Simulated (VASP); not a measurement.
# Quasiparticle energies of NaF (Villiaumite) in VASP, part 5 of 5

How does the gap of NaF (Villiaumite) change from the starting functional to GW? The cell is of the rock-salt type, one of the forms listed for this formula. The start is a cell from a database of measured crystal structures.

VASP 6.6.1, plane waves and PAW; the level of theory is named at each step.

So far, quasiparticle gap on the mesh (eV): step 4 (evGW0, evGW0 on PBE) 11.4; step 5 (evGW, evGW on PBE) 12.5; step 6 (QPGW0, QPGW0 on PBE) 12.1. Also gap on the k-mesh (eV): step 3 (empty bands, functional PBE) 6.30; step 7 (orbitals for another starting point) 6.30.

## Step 8: Another starting point

This step: HSE06; plane waves and PAW (Na_sv_GW, F_GW) (VASP 6.6.1).

To see how much the result owes to its start, the ground state is made again with HSE06. A small SIGMA keeps every occupation at zero or full.

INCAR

```
SYSTEM = NaF
PREC = Accurate
ENCUT = 520
EDIFF = 1E-08
NELM = 100
ISMEAR = 0
SIGMA = 0.01
LREAL = .FALSE.
ALGO = Normal
LHFCALC = .TRUE.
AEXX = 0.25
GGA = PE
HFSCREEN = 0.2
LASPH = .TRUE.
NBANDS = 14
PRECFOCK = Fast
LORBIT = 11
LWAVE = .TRUE.
LCHARG = .FALSE.
KPAR = 8
```

POSCAR

```
NaF
1.0
    0.0000000000      2.3200000000      2.3200000000
    2.3200000000      0.0000000000      2.3200000000
    2.3200000000      2.3200000000      0.0000000000
Na F
1 1
Direct
    0.0000000000      0.0000000000      0.0000000000
    0.5000000000      0.5000000000      0.5000000000
```

KPOINTS

```
Automatic mesh
0
Gamma
4 4 4
0 0 0
```

Potentials, in the order of the species: Na_sv_GW and F_GW (PBE family, release 64).

The WAVECAR or CHGCAR of an earlier step is read.

Started as:

```
$ mpirun -np 8 vasp_std
```

The log of the run:

```text
[banner, memory and clock lines left out]
running    8 mpi-ranks, on    1 nodes
 distrk:  each k-point on    1 cores,    8 groups
 distr:  one band on    1 cores,    1 groups

 POSCAR found type information on POSCAR NaF
 POSCAR found :  2 types and       2 ions
 [... a notice as in an earlier step ...]

 LDA part: xc-table for (Slater+PW92), standard interpolation
 found WAVECAR, reading the header
 POSCAR, INCAR and KPOINTS ok, starting setup
 FFT: planning ... GRIDC
 FFT: planning ... GRID_SOFT
 FFT: planning ... GRID
 reading WAVECAR
 the WAVECAR file was read successfully
 initial charge from wavefunction
 entering main loop
       N       E                     dE             d eps       ncg     rms          rms(c)
DAV:   1    -0.123887840764E+02   -0.12389E+02   -0.14816E-01   232   0.601E+00    0.431E-01
DAV:   2    -0.123869398148E+02    0.18443E-02   -0.73008E-03   248   0.125E+00    0.240E-01
DAV:   3    -0.123862130887E+02    0.72673E-03   -0.18112E-03   272   0.577E-01    0.167E-01
DAV:   4    -0.123860849601E+02    0.12813E-03   -0.96003E-05   266   0.207E-01    0.100E-01
DAV:   5    -0.123860215656E+02    0.63394E-04   -0.44633E-05   224   0.978E-02    0.520E-02
DAV:   6    -0.123860047041E+02    0.16862E-04   -0.87799E-06   242   0.439E-02    0.290E-02
DAV:   7    -0.123859991725E+02    0.55316E-05   -0.21670E-06   264   0.311E-02    0.173E-02
DAV:   8    -0.123859979158E+02    0.12566E-05   -0.10294E-06   256   0.181E-02    0.106E-02
DAV:   9    -0.123859976587E+02    0.25708E-06   -0.38093E-07   240   0.988E-03    0.633E-03
DAV:  10    -0.123859976873E+02   -0.28594E-07   -0.14983E-07   224   0.601E-03    0.376E-03
DAV:  11    -0.123859977252E+02   -0.37830E-07   -0.61404E-08   232   0.385E-03    0.225E-03
DAV:  12    -0.123859977404E+02   -0.15266E-07   -0.25977E-08   224   0.245E-03    0.137E-03
DAV:  13    -0.123859977478E+02   -0.74037E-08   -0.10907E-08   208   0.153E-03
   1 F= -.12385998E+02 E0= -.12385998E+02  d E =0.000000E+00
 writing wavefunctions
```

Wall time 61 s (8 MPI ranks of AMD EPYC 7R43, shared host); peak memory 1.5 GiB; 7.8 min of CPU time.

From OUTCAR (step 8):

```text
   k-points           NKPTS =      8   k-points in BZ     NKDIM =     64   number of bands    NBANDS=     14

   NELECT =      16.0000    total number of electrons

  exchange ACFDT corr.  =         0.00000000  see jH, gK, PRB 81, 115126

 E-fermi :  -3.3306

 k-point     1 :       0.0000    0.0000    0.0000
  band No.  band energies     occupation
    ...
      4     -23.9037      2.00000
      5     -23.9037      2.00000
      6      -3.5386      2.00000
      7      -3.5386      2.00000
      8      -3.5383      2.00000
      9       4.9766      0.00000
     10      17.7527      0.00000
     11      17.7527      0.00000
     12      17.7527      0.00000
     13      20.4524      0.00000
    ...

 POSITION                                       TOTAL-FORCE (eV/Angst)
 -----------------------------------------------------------------------------------
      0.00000      0.00000      0.00000        -0.000000      0.000000      0.000000
      2.32000      2.32000      2.32000         0.000000     -0.000000     -0.000000
 -----------------------------------------------------------------------------------
    total drift:                               -0.000001     -0.000001     -0.000001

  FREE ENERGIE OF THE ION-ELECTRON SYSTEM (eV)
  ---------------------------------------------------
  free  energy   TOTEN  =       -12.3859977478 eV

  energy  without entropy=      -12.3859977478  energy(sigma->0) =      -12.38599775

[... 7 parts as in an earlier step ...]

[... 9 further parts left out ...]
```

The k-mesh is coarse for exact exchange; levels may shift by about 0.1 eV on a finer one. The PAW data sets were made with PBE, which is usual practice but a small mismatch for other functionals.

Numbers from this step:

| Property | Result |
| --- | --- |
| free energy (TOTEN) | -12.39 eV |
| Fermi energy | -3.331 eV |
| gap on the k-mesh | 8.515 eV |
| least direct gap on the k-mesh | 8.515 eV |

## Step 9: Empty bands, functional HSE06

ALGO = Exact makes the empty bands from the converged ground state in one step. LOPTICS writes the k-derivatives of the orbitals (WAVEDER), which give the long-wavelength limit of the screening.

INCAR

```
SYSTEM = NaF
PREC = Accurate
ENCUT = 520
ISMEAR = 0
SIGMA = 0.01
LREAL = .FALSE.
LHFCALC = .TRUE.
AEXX = 0.25
GGA = PE
HFSCREEN = 0.2
LASPH = .TRUE.
NBANDS = 168
PRECFOCK = Fast
ALGO = Exact
NELM = 1
LWAVE = .TRUE.
LCHARG = .FALSE.
LOPTICS = .TRUE.
NEDOS = 1000
CSHIFT = 0.1
```

POSCAR is that of step 8.

KPOINTS is that of step 8.

The run starts from files that an earlier step left in the folder.

Started as:

```
$ mpirun -np 8 vasp_std
```

The log of the run:

```text
[... set-up lines as in an earlier step ...]
 entering main loop
       N       E                     dE             d eps       ncg     rms          rms(c)
DIA:   1    -0.123859977416E+02   -0.12386E+02    0.00000E+00     0   0.000E+00
   1 F= -.12385998E+02 E0= -.12385998E+02  d E =0.000000E+00
 writing wavefunctions
 optical routines
 imaginary and real dielectric function
 recalculating local potential from charge density
 direction            1
 direction            2
 direction            3
```

It took 3.8 min on 8 MPI ranks; peak memory 1.6 GiB.

Parts of OUTCAR (step 9):

```text
 POSITION                                       TOTAL-FORCE (eV/Angst)
 -----------------------------------------------------------------------------------
      0.00000      0.00000      0.00000         0.000000      0.000000      0.000000
      2.32000      2.32000      2.32000         0.000000     -0.000000     -0.000000
 -----------------------------------------------------------------------------------
    total drift:                               -0.000001     -0.000002     -0.000002

  FREE ENERGIE OF THE ION-ELECTRON SYSTEM (eV)
  ---------------------------------------------------
  free  energy   TOTEN  =       -12.3859977416 eV

  energy  without entropy=      -12.3859977416  energy(sigma->0) =      -12.38599774

[... 2 parts as in an earlier step ...]

[... 1 further part left out ...]
[key lines of the parts left out:]
E-fermi :  -3.3000
```

## Step 10: G0W0

This step: G0W0 on HSE06; plane waves and PAW (Na_sv_GW, F_GW) (VASP 6.6.1).

G0W0 keeps orbitals and screening fixed and shifts each of the lowest NBANDSGW levels once.

INCAR

```
SYSTEM = NaF
PREC = Accurate
ENCUT = 520
ISMEAR = 0
SIGMA = 0.01
LREAL = .FALSE.
LHFCALC = .TRUE.
AEXX = 0.25
GGA = PE
HFSCREEN = 0.2
LASPH = .TRUE.
NBANDS = 168
PRECFOCK = Fast
ALGO = EVGW0
NELMGW = 1
ENCUTGW = 200
NOMEGA = 64
NBANDSGW = 16
LWAVE = .FALSE.
LCHARG = .FALSE.
```

POSCAR is that of step 9.

KPOINTS is that of step 9.

The run starts from files that an earlier step left in the folder.

Started as:

```
$ mpirun -np 8 vasp_std
```

The log of the run:

```text
[banner, memory and clock lines left out]
running    8 mpi-ranks, on    1 nodes
 distrk:  each k-point on    8 cores,    1 groups
 distr:  one band on    1 cores,    8 groups

 POSCAR found type information on POSCAR NaF
 POSCAR found :  2 types and       2 ions
 [... a notice as in an earlier step ...]

 [... a notice as in an earlier step ...]

 LDA part: xc-table for (Slater+PW92), standard interpolation
 found WAVECAR, reading the header
 POSCAR, INCAR and KPOINTS ok, starting setup
 FFT: planning ... GRIDC
 FFT: planning ... GRID_SOFT
 FFT: planning ... GRID
 reading WAVECAR
 the WAVECAR file was read successfully
 initial charge from wavefunction
 available memory per node:     82.38 GB, setting MAXMEM to     84359

 The Fermi energy was updated, please check that it is located mid-gap
 values below the HOMO (VB) or above the LUMO (CB) will cause erroneous energies
 E-fermi :   0.7195

 calculate exact exchange contribution
 the WAVEDER file was read successfully
energies w=
    0.000    0.000    1.276    0.000    2.549    0.000    3.817    0.000
    5.077    0.000    6.327    0.000    7.565    0.000    8.789    0.000
    9.999    0.000   11.193    0.000   12.371    0.000   13.533    0.000
   14.679    0.000   15.811    0.000   16.928    0.000   18.032    0.000
   19.124    0.000   20.206    0.000   21.280    0.000   22.346    0.000
   23.408    0.000   24.466    0.000   25.524    0.000   26.583    0.000
   27.646    0.000   28.715    0.000   29.794    0.000   30.884    0.000
   31.989    0.000   33.112    0.000   34.256    0.000   35.426    0.000
   36.626    0.000   37.859    0.000   39.131    0.000   40.448    0.000
   41.815    0.000   43.240    0.000   44.730    0.000   46.295    0.000
   47.944    0.000   49.689    0.000   51.543    0.000   53.523    0.000
   55.647    0.000   57.937    0.000   60.418    0.000   63.122    0.000
   66.087    0.000   69.359    0.000   72.995    0.000   77.066    0.000
   81.662    0.000   86.900    0.000   92.929    0.000   99.951    0.000
  108.238    0.000  118.169    0.000  130.286    0.000  145.399    0.000
  164.761    0.000  190.435    0.000  226.063    0.000  278.734    0.000
 responsefunction array rank=     176
 LDA part: xc-table for (Slater+PW92), standard interpolation

 min. memory requirement per mpi rank    111.6 MB, per node    893.0 MB

 allocating   8 responsefunctions rank=   176
 shmem allocating  64 responsefunctions rank=   176
 response function shared by NCSHMEM nodes    1
 Doing            8  frequencies on each core in blocks of           64
NQ=   1    0.0000    0.0000    0.0000,
|.........|.........|.........|.........|.........|.........|.........|.........
 performed        206000 updates of chi_q(r,r)
 total number of BLAS operations         47.26 Gflops
NQ=   2    0.2500    0.0000    0.0000,
|.........|.........|.........|.........|.........|.........|.........|.........
 performed        606000 updates of chi_q(r,r)
 total number of BLAS operations        125.21 Gflops
NQ=   3    0.5000    0.0000    0.0000,
|.........|.........|.........|.........|.........|.........|.........|.........
 performed        909000 updates of chi_q(r,r)
 total number of BLAS operations        184.32 Gflops
NQ=   4    0.2500    0.2500    0.0000,
|.........|.........|.........|.........|.........|.........|.........|.........
 performed       1271000 updates of chi_q(r,r)
 total number of BLAS operations        263.33 Gflops
NQ=   5    0.5000    0.2500    0.0000,
|.........|.........|.........|.........|.........|.........|.........|.........
 performed       1757000 updates of chi_q(r,r)
 total number of BLAS operations        360.47 Gflops
NQ=   6   -0.2500    0.2500    0.0000,
|.........|.........|.........|.........|.........|.........|.........|.........
 performed       2189000 updates of chi_q(r,r)
 total number of BLAS operations        453.56 Gflops
NQ=   7    0.5000    0.5000    0.0000,
|.........|.........|.........|.........|.........|.........|.........|.........
 performed       2471000 updates of chi_q(r,r)
 total number of BLAS operations        504.34 Gflops
NQ=   8   -0.2500    0.5000    0.2500,
|.........|.........|.........|.........|.........|.........|.........|.........
 performed       2839000 updates of chi_q(r,r)
 total number of BLAS operations        576.01 Gflops
 resolving degeneracies of screened two electron integrals

 calculate QP shifts <psi_nk| G(iteration)W_0 |psi_nk>: iteration 1
 entering main loop
```

It took 92 s on 8 MPI ranks; peak memory 1.9 GiB; 12 min of CPU time.

From OUTCAR (step 10):

```text
   NELECT =      16.0000    total number of electrons

 E-fermi :   0.7195

 QP shifts <psi_nk| G(iteration)W_0 |psi_nk>: iteration 1
 for sc-GW calculations column KS-energies equals QP-energies in previous step
 and V_xc(KS)=  KS-energies - (<T + V_ion + V_H > + <T+V_H+V_ion>^1  + <V_x>^1)
 k-point   1 :       0.0000    0.0000    0.0000
  band No.  KS-energies  QP-energies   sigma(KS)   V_xc(KS)     V^pw_x(r,r')   Z            occupation Imag(sigma)
    ...
      5     -23.9036     -28.0405     -36.4094     -31.6676     -41.5452       0.8724       2.0000       0.0991
      6      -3.5382      -5.2522     -26.2356     -24.1731     -30.2031       0.8310       2.0000       0.1196
      7      -3.5382      -5.2522     -26.2356     -24.1731     -30.2031       0.8310       2.0000       0.1196
      8      -3.5382      -5.2522     -26.2356     -24.1731     -30.2031       0.8310       2.0000       0.1196
      9       4.9769       6.3343      -7.1718      -8.6595      -4.6936       0.9124       0.0000      -0.0681
     10      17.7529      19.0595      -4.9858      -6.4326      -2.0466       0.9030       0.0000      -0.1045
     11      17.7529      19.0595      -4.9858      -6.4326      -2.0466       0.9030       0.0000      -0.1045
     12      17.7529      19.0595      -4.9858      -6.4326      -2.0466       0.9030       0.0000      -0.1045
    ...

 k-point   2 :       0.2500    0.0000    0.0000
  band No.  KS-energies  QP-energies   sigma(KS)   V_xc(KS)     V^pw_x(r,r')   Z            occupation Imag(sigma)
    ...
      5     -23.4427     -26.7380     -33.9661     -30.0281     -40.1707       0.8368       2.0000       0.4059
      6      -4.4245      -6.2965     -24.6330     -22.3823     -28.4129       0.8317       2.0000       0.1259
      7      -3.6749      -5.4152     -26.0317     -23.9385     -29.9884       0.8314       2.0000       0.1207
      8      -3.6749      -5.4152     -26.0317     -23.9385     -29.9884       0.8314       2.0000       0.1207
      9       6.8561       8.3529      -8.1967      -9.8520      -5.7997       0.9042       0.0000      -0.0699
     10      13.9003      15.2332      -5.9590      -7.4391      -3.1758       0.9005       0.0000      -0.0971
     11      18.5766      19.9873      -5.5903      -7.1605      -2.5983       0.8984       0.0000      -0.1171
     12      18.5766      19.9873      -5.5903      -7.1605      -2.5983       0.8984       0.0000      -0.1171
    ...

[... 8 parts as in an earlier step ...]

[... 8 further parts left out ...]
```

This step gave:

- quasiparticle gap on the mesh: 11.59 eV
- smallest direct quasiparticle gap on the mesh: 11.59 eV
- gap of the starting orbitals on the mesh: 8.515 eV

GW takes the gap from 8.515 to 11.587 eV. That is +984 meV against the one-shot pass on PBE. The value holds for 168 bands, ENCUTGW = 200 eV and this mesh, and isn't shown to be converged in them.

## Step 11: Summary

This step: GW series: evGW0 on PBE, evGW on PBE, QPGW0 on PBE, G0W0 on HSE06; plane waves and PAW (VASP 6.6.1).

Derived from the runs above.

Cost is wall time times ranks on a shared host, with the step that makes the empty bands. GW runs:

```
        level  bands  ENCUTGW (eV)  NOMEGA  k mesh  starting gap (eV)  quasiparticle gap (eV)  direct gap (eV)  cost (core minutes)
 evGW0 on PBE    168           200      64   4x4x4                6.3                   11.38            11.38                45.55
  evGW on PBE    168           200      64   4x4x4                6.3                   12.48            12.48                41.81
 QPGW0 on PBE    168           200      64   4x4x4                6.3                   12.07            12.07                110.1
G0W0 on HSE06    168           200      64   4x4x4              8.515                   11.59            11.59                42.57
```

## Step 12: Outcome

```yaml
evgw0_on_pbe_168_bands_encutgw_200_ev_nomega_64_mesh_4x4x4: 6.300 → 11.382 eV
evgw_on_pbe_168_bands_encutgw_200_ev_nomega_64_mesh_4x4x4: 6.300 → 12.479 eV
qpgw0_on_pbe_168_bands_encutgw_200_ev_nomega_64_mesh_4x4x4: 6.300 → 12.071 eV
g0w0_on_hse06_168_bands_encutgw_200_ev_nomega_64_mesh_4x4x4: 8.515 → 11.587 eV
```

What this shows: evGW0 gives a quasiparticle gap of 11.382 eV on the mesh, 5.08 eV over the PBE gap on the same mesh. On mesh and path the starting valence top lies at Γ and the conduction bottom at Γ, so the starting gap is direct. Both points lie on the GW mesh. Over the final values of the levels run here the gap spans 11.4 to 12.5 eV. In evGW0 the first pass, which is the one-shot result, gives 10.603 eV and pass 4 gives 11.382 eV; the last pass changed the gap by +19 meV, so more passes would move it further. In evGW the first pass, which is the one-shot result, gives 10.603 eV and pass 4 gives 12.479 eV; the last pass changed the gap by +87 meV, so more passes would move it further. In QPGW0 the first pass gives 10.638 eV and pass 4 gives 12.071 eV; the last pass changed the gap by +165 meV, so more passes would move it further. One-shot gaps: 10.603 eV from PBE and 11.586 eV from HSE06. The starting gaps span 2.22 eV and the one-shot gaps 0.98 eV. Bands, response cutoff and mesh weren't tested for convergence. On a mesh this coarse the value is a test of cost more than a converged gap. Not tabulated here, as repeats of values shown or as unfit to read for their mesh, reference level or band range: eps2 curves (empty bands); eps1 curves and static values (empty bands); gaps (empty bands).

## Correction: the frequency grid was too coarse

The main run discussed here is from an earlier part, so its input isn't shown above.

The frequency grid of the run of evGW0 on PBE for NaF with 168 bands and a gap of 11.382 eV drew no warning, which doesn't mean that it is fine enough. With NOMEGA = 64 and the range left to VASP, the grid reaches 272 eV, and near 10 eV its points lie 1.12 eV apart. A coarse grid also brings a wide broadening, because the default CSHIFT goes as OMEGAMAX/NOMEGA, and that shifts the quasiparticle levels.

The cure is more frequencies, with the end of the grid's dense part (OMEGAMAX) set by hand. CSHIFT is fixed as well, or the broadening would change with every grid. After a fresh ground state and empty bands, the GW step runs with these changes:

```diff
-NOMEGA = 64
+NOMEGA = 384
+MAXMEM = 1400
+OMEGAMAX = 30
+CSHIFT = 0.2
```

MAXMEM only caps each rank's memory. Started by `mpirun -np 8 vasp_std`, it gives these band edges in OUTCAR:

```text
 k-point   1 :       0.0000    0.0000    0.0000
  band No. old QP-enery  QP-energies   sigma(KS)   T+V_ion+V_H  V^pw_x(r,r')   Z            occupation Imag(sigma)
    ...
      8      -5.2449      -5.2633     -25.7447      20.4768     -30.1699       0.8003       2.0000       0.0256
      9       6.0951       6.0951      -7.7526      13.8477      -5.0043       0.8960       0.0000      -0.0244
```

The series that tests it:

| run | NOMEGA | OMEGAMAX (eV) | CSHIFT (eV) | spacing near 10 eV (eV) | gap (eV) | wall time |
| --- | --- | --- | --- | --- | --- | --- |
| first run | 64 | default | default | 1.12 | 11.382 | 5.5 min |
| the same again | 64 | default | default | 1.12 | 11.382 | 72 s |
| test | 192 | 30 | 0.4 | 0.30 | 11.369 | 100 s |
| test | 192 | 30 | 0.2 | 0.30 | 11.356 | 82 s |
| rerun | 384 | 30 | 0.2 | 0.15 | 11.358 | 2.1 min |

Doubling the grid from 192 to 384 points moves the gap by 3 meV. Halving the broadening from 0.4 to 0.2 eV moves it by 14 meV. That leaves about 0.02 eV of doubt from the frequency integration. Differences are taken before rounding. The first run was on 8 MPI ranks of AMD EPYC 7R43 (Zen 3), shared host. The new runs used another build of VASP 6.6.1, on 8 MPI ranks of AMD EPYC (Zen 3) in a virtual machine, shared host.

Each of these GW runs was repeated in this way:

| run | first gap (eV) | rerun (eV) | change (eV) | NOMEGA | last doubling (eV) | wall time, on various hosts |
| --- | --- | --- | --- | --- | --- | --- |
| evGW0 on PBE | 11.382 | 11.358 | -0.023 | 64 → 384 | +0.003 | 5.5 min (8 ranks) → 2.1 min (8 ranks) |
| evGW on PBE | 12.479 | 12.480 | +0.001 | 64 → 384 | +0.001 | 5 min (8 ranks) → 2.2 min (8 ranks) |
| QPGW0 on PBE | 12.071 | 12.126 | +0.055 | 64 → 384 | -0.009 | 14 min (8 ranks) → 2.7 min (8 ranks) |
| G0W0 on HSE06 (step 10) | 11.587 | 11.608 | +0.021 | 64 → 384 | +0.010 | 92 s (8 ranks) → 43 s (8 ranks) |

The gaps move by -0.023 to +0.055 eV. The reruns' values replace the first ones, but for the doubts below. Anything else that rests on VASP's first quasiparticle levels still carries the first grid's error. The reruns keep the bands, response cutoff and k mesh of the first, so they say nothing about convergence in those.

- EvGW on PBE. The last of its 4 passes still moves the gap by 0.09 eV, so it hasn't reached self-consistency.
- QPGW0 on PBE. Iterated levels are sensitive to grid and broadening: over the finer runs of its series the gap ranges from 12.08 to 14.23 eV, so the rerun's is at least that uncertain. The last of its 4 passes still moves the gap by 0.05 eV, so it hasn't reached self-consistency.

[Lines on the potential files, build, host, timing and source positions are cut from VASP's logs without a mark.]

[Logs are printed without paths, hosts, clocks, repeated set-up lines and the standing remarks that a program may print on its own settings, such as how far it seeks lower states.]

[Hosts, paths, dates, database ids (printed as entryN), source tags and the programs' standing remarks are cut or masked in the printed files.]

[Pressures printed for these runs are not shown converged in the cutoff: they can be off by several GPa and have the wrong sign.]
